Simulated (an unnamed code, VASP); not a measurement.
# Li8H7F (random rock-salt alloy of LiF and LiH): VASP beside the unnamed code, part 3 of 3

Aim: how closely do two programs agree when they are given the same cell, functional and k mesh? Of the first pair: The structure shown is the start of the unnamed-code relaxation below; VASP solves that cell, so the two are compared at the walk's first step.

VASP 6.6.1 and the unnamed code.

So far. Step 3 (VASP: single point, r2SCAN, start cell, pair 1): The run ends at a pressure of -1.25 GPa, with forces up to 0.24 eV/Å.

## (6) VASP: single point, r2SCAN, relaxed cell, pair 2

Level of this step: r2SCAN; plane waves and PAW (Li_sv, H, F) (VASP).

The same cell, functional and mesh now go to VASP, with its own data sets.

INCAR reads:

```
SYSTEM = Li8H7F
PREC = Accurate
ENCUT = 830
EDIFF = 1E-06
NELM = 120
ISMEAR = 0
SIGMA = 0.01
LREAL = Auto
ALGO = Normal
METAGGA = R2SCAN
LASPH = .TRUE.
NBANDS = 120
LORBIT = 11
LWAVE = .FALSE.
LCHARG = .FALSE.
ISIF = 2
GGA_COMPAT = .FALSE.
EFERMI = MIDGAP
LMIXTAU = .TRUE.
NCORE = 2
```

POSCAR reads:

```
Li8H7F
1.0
    8.0985840000     -0.0000600000      0.0046330000
   -0.0000600000      8.0659950000     -0.0000280000
    0.0046330000     -0.0000280000      8.0992690000
Li H F
32 28 4
Direct
    0.9992700000      0.0009100000      0.9993400000
    0.0012800000      0.2498500000      0.2507600000
    0.2495000000      0.0005500000      0.2495800000
    0.2507000000      0.2498700000      0.0013300000
    0.9991800000      0.0009800000      0.4999300000
    0.9995600000      0.2498500000      0.7478400000
    0.2494800000      0.0006300000      0.7495800000
    0.2482700000      0.2498300000      0.4977600000
    0.9992700000      0.4987900000      0.9993600000
    0.9993000000      0.7498900000      0.2494800000
    0.2494800000      0.4991400000      0.2496300000
    0.2494000000      0.7498400000      0.9993900000
    0.9991400000      0.4987300000      0.4999100000
    0.9984600000      0.7498400000      0.7498700000
    0.2495000000      0.4990600000      0.7495200000
    0.2496300000      0.7498800000      0.4997900000
    0.4998000000      0.0009600000      0.9992500000
    0.4976400000      0.2498300000      0.2483700000
    0.7495100000      0.0006500000      0.2495700000
    0.7477100000      0.2498600000      0.9996600000
    0.4997300000      0.0009100000      0.4998500000
    0.4993900000      0.2498400000      0.7512700000
    0.7494900000      0.9989000000      0.7496300000
    0.7512000000      0.2498200000      0.4995100000
    0.4998100000      0.4987200000      0.9992800000
    0.4997000000      0.7498800000      0.2497200000
    0.7495000000      0.4990600000      0.2496000000
    0.7497300000      0.7498600000      0.9985400000
    0.4997800000      0.4988000000      0.4998200000
    0.5005200000      0.7498400000      0.7493000000
    0.7494900000      0.5007900000      0.7496100000
    0.7492300000      0.7499100000      0.5006200000
    0.2497700000      0.0008100000      0.9997700000
    0.9996400000      0.0008200000      0.2498700000
    0.9989200000      0.2498100000      0.9990400000
    0.2492000000      0.0008400000      0.4993800000
    0.2494600000      0.2498000000      0.7495800000
    0.9992500000      0.9999700000      0.7493100000
    0.2497700000      0.4988800000      0.9997600000
    0.2494800000      0.7498500000      0.2495900000
    0.9996500000      0.4988600000      0.2498200000
    0.9993700000      0.7498800000      0.9994500000
    0.2491700000      0.4988400000      0.4993800000
    0.2494800000      0.7498800000      0.7495700000
    0.9992400000      0.4997100000      0.7493300000
    0.9997700000      0.7498400000      0.4993100000
    0.7492100000      0.9999600000      0.9993700000
    0.7494700000      0.2498400000      0.2495800000
    0.4993000000      0.0008200000      0.2493400000
    0.7496900000      0.9999800000      0.4998000000
    0.7494600000      0.2498400000      0.7495600000
    0.4996700000      0.9999800000      0.7497900000
    0.5000000000      0.2498800000      0.5001300000
    0.7492300000      0.4997300000      0.9993500000
    0.7494800000      0.7498500000      0.2496100000
    0.4993000000      0.4988600000      0.2493000000
    0.4992100000      0.7498700000      0.9998600000
    0.7497100000      0.4997200000      0.4998100000
    0.4996800000      0.4997200000      0.7498300000
    0.4995600000      0.7498100000      0.4997000000
    0.2494800000      0.2498200000      0.2495500000
    0.9996100000      0.2498700000      0.4994500000
    0.4993400000      0.2498400000      0.9996500000
    0.7494300000      0.7498300000      0.7495700000
```

KPOINTS reads:

```
Automatic mesh
0
Gamma
1 1 1
0 0 0
```

Potentials, in the order of the species: Li_sv, H and F (PBE family, release 64).

Started as:

```bash
$ mpirun -np 8 vasp_gam
```

Numbers of over 12 decimals in the logs are rounded to 6 here.

What it wrote:

```text
[banner, memory and clock lines left out]
running    8 mpi-ranks, on    1 nodes
[...]
[... a notice as in an earlier step ...]

 LDA part: xc-table for (None), standard interpolation
 POSCAR, INCAR and KPOINTS ok, starting setup
[...]
entering main loop
       N       E                     dE             d eps       ncg     rms          rms(c)
DAV:   1     0.184875042441E+04    0.18488E+04   -0.95498E+04   240   0.201E+03
DAV:   2     0.437626763127E+02   -0.18050E+04   -0.15946E+04   272   0.532E+02
DAV:   3    -0.207251610693E+03   -0.25101E+03   -0.24729E+03   336   0.157E+02
DAV:   4    -0.259545684219E+03   -0.52294E+02   -0.51715E+02   408   0.572E+01
[...]
DAV:  47    -0.236301848758E+03   -0.69144E-05   -0.63332E-07   144   0.325E-03    0.158E-03
DAV:  48    -0.236301850039E+03   -0.12812E-05   -0.27272E-07   144   0.189E-03    0.115E-03
DAV:  49    -0.236301850151E+03   -0.11222E-06   -0.14278E-07   144   0.153E-03
   1 F= -.23630185E+03 E0= -.23630185E+03  d E =0.000000E+00
```

From OUTCAR (step 6):

```text
  Total       -0.4886486     -0.4774989     -0.4724206      0.0045124     -0.0045615     -0.0145082
  in kB       -1.4797710     -1.4460064     -1.4306280      0.0136648     -0.0138137     -0.0439351
  external PRESSURE =      -1.4521351 kB  Pullay stress =       0.0000000 kB

 POSITION                                       TOTAL-FORCE (eV/Angst)
 -----------------------------------------------------------------------------------
      8.09730      0.00725      8.09855         0.006828     -0.004814      0.005402
      0.01151      2.01528      2.03097        -0.032452     -0.003746     -0.004021
      2.02175      0.00441      2.02257         0.019907     -0.001810      0.019618
      2.03031      2.01544      0.01193        -0.000441     -0.004522     -0.031902
      8.09426      0.00783      4.05370         0.014986     -0.024602     -0.003159
      8.09847      2.01521      6.06158        -0.011065     -0.000144     -0.010420
      2.02391      0.00505      6.07221         0.017300     -0.010079      0.015990
      2.01293      2.01510      4.03264        -0.012576      0.000797     -0.002885
      8.09727      4.02315      8.09870         0.005267     -0.002946      0.002965
      8.09403      6.04854      2.02521         0.021488      0.000922      0.021346
      2.02156      4.02604      2.02296         0.016602      0.022708      0.009504
      2.02437      6.04816      8.09546         0.020753      0.003067      0.022243
      8.09391      4.02268      4.05352         0.007783      0.021523     -0.004104
      8.08954      6.04812      6.07800         0.020997     -0.005858     -0.007857
[...]
-----------------------------------------------------------------------------------
    total drift:                                0.327230      0.020305      0.293298

  FREE ENERGIE OF THE ION-ELECTRON SYSTEM (eV)
  ---------------------------------------------------
  free  energy   TOTEN  =      -236.3018501514 eV

  energy  without entropy=     -236.3018501514  energy(sigma->0) =     -236.30185015

[... 1 part as in an earlier step ...]

[... 2 further parts left out ...]
[key lines of the parts left out:]
E-fermi :   2.1113
```

The run ends at a pressure of -0.15 GPa, with forces up to 0.040 eV/Å.

## (7) Comparison

What differs besides the data sets and the points named for the pairs above, as far as they apply: the cutoff is 500 eV in the unnamed code and 830 eV in VASP (PREC = Accurate, projectors in real space). Total energies have different zeros and are not compared.

The two programs side by side:

```tsv
quantity	unnamed code	VASP	difference
pressure (GPa)	0.00	-0.15	+0.15
gap on the k mesh (eV)	4.166	4.120	+0.045
```

At this near-relaxed geometry the largest component of a force difference is 39 meV/Å. A gap on the mesh is an upper bound, since the band edges may lie between its points.

## (8) Results

```json
{
  "r.m.s. force difference (single point, r2SCAN, start cell, pair 1)": "17 meV/Å",
  "difference in gap on the k mesh (single point, r2SCAN, relaxed cell, pair 2)": "0.045 eV",
  "r.m.s. force difference (single point, r2SCAN, relaxed cell, pair 2)": "11 meV/Å"
}
```

In words: The r.m.s. force difference is 17 meV/Å (single point, r2SCAN, start cell, pair 1), beyond the 12 meV/Å picked in this series as the mark of a large difference. What causes the difference of the single point, r2SCAN, start cell, pair 1 pair stays open here. Such differences can come from data sets, numerical settings and the points named under the comparisons, not from the functional's error against experiment.

## A fault in the set-up: projectors in real space

The main run discussed here is shown in an earlier part, not in this one.

The input of VASP's single point of Li8H7F at r2SCAN with ENCUT = 720 has LREAL = Auto at a cutoff of 720 eV. Projectors in real space are an approximation, made from tables in the data sets that end at a certain wave vector.

The rerun applies the projectors in reciprocal space. Changes to INCAR:

```diff
-LREAL = Auto
+LREAL = .FALSE.
```

The runs side by side:

| run | LREAL | pressure (GPa) | largest force (eV/Å) |
| --- | --- | --- | --- |
| first run | Auto | -1.25 | 0.238 |
| rerun | off | -1.29 | 0.247 |

The first run was on 8 MPI ranks of Intel Xeon 6975P-C (Granite Rapids), shared host. The rerun used another build of VASP 6.6.1, on 8 MPI ranks of AMD EPYC (Zen 3) in a virtual machine, shared host.

Other runs of this study shared this setting, and were rerun too:

| run | quantity | first | rerun |
| --- | --- | --- | --- |
| r2SCAN single point, first cell vector 8.099 Å (step 6) | energy (eV) | -236.3019 | -236.3051 |
|  | gap (eV) | 4.120 | 4.121 |

Single force components change by up to 0.027 eV/Å. These values supersede the first ones. Other numbers and conclusions above still rest on the first settings, and may be off too.

Beside the unnamed code, whose run is unchanged (differences are the unnamed code less VASP):

| quantity | unnamed code | VASP, first | VASP, rerun | difference, first | difference, rerun |
| --- | --- | --- | --- | --- | --- |
| gap (eV), r2SCAN single point, first cell vector 8.099 Å (step 6) | 4.166 | 4.120 | 4.121 | +0.045 | +0.045 |

The r.m.s. difference from the unnamed code's forces, r2SCAN single point, first cell vector 8.152 Å, goes from 17 to 14 meV/Å. The r.m.s. difference from the unnamed code's forces, r2SCAN single point, first cell vector 8.099 Å (step 6), goes from 11 to 11 meV/Å.

[Lines on the potential files, build, host, timing and source positions are cut from VASP's logs without a mark.]

[Logs are printed without paths, hosts, clocks, repeated set-up lines and the standing remarks that a program may print on its own settings, such as how far it seeks lower states.]

[Hosts, paths, dates, database ids (printed as entryN), source tags and the programs' standing remarks are cut or masked in the printed files.]
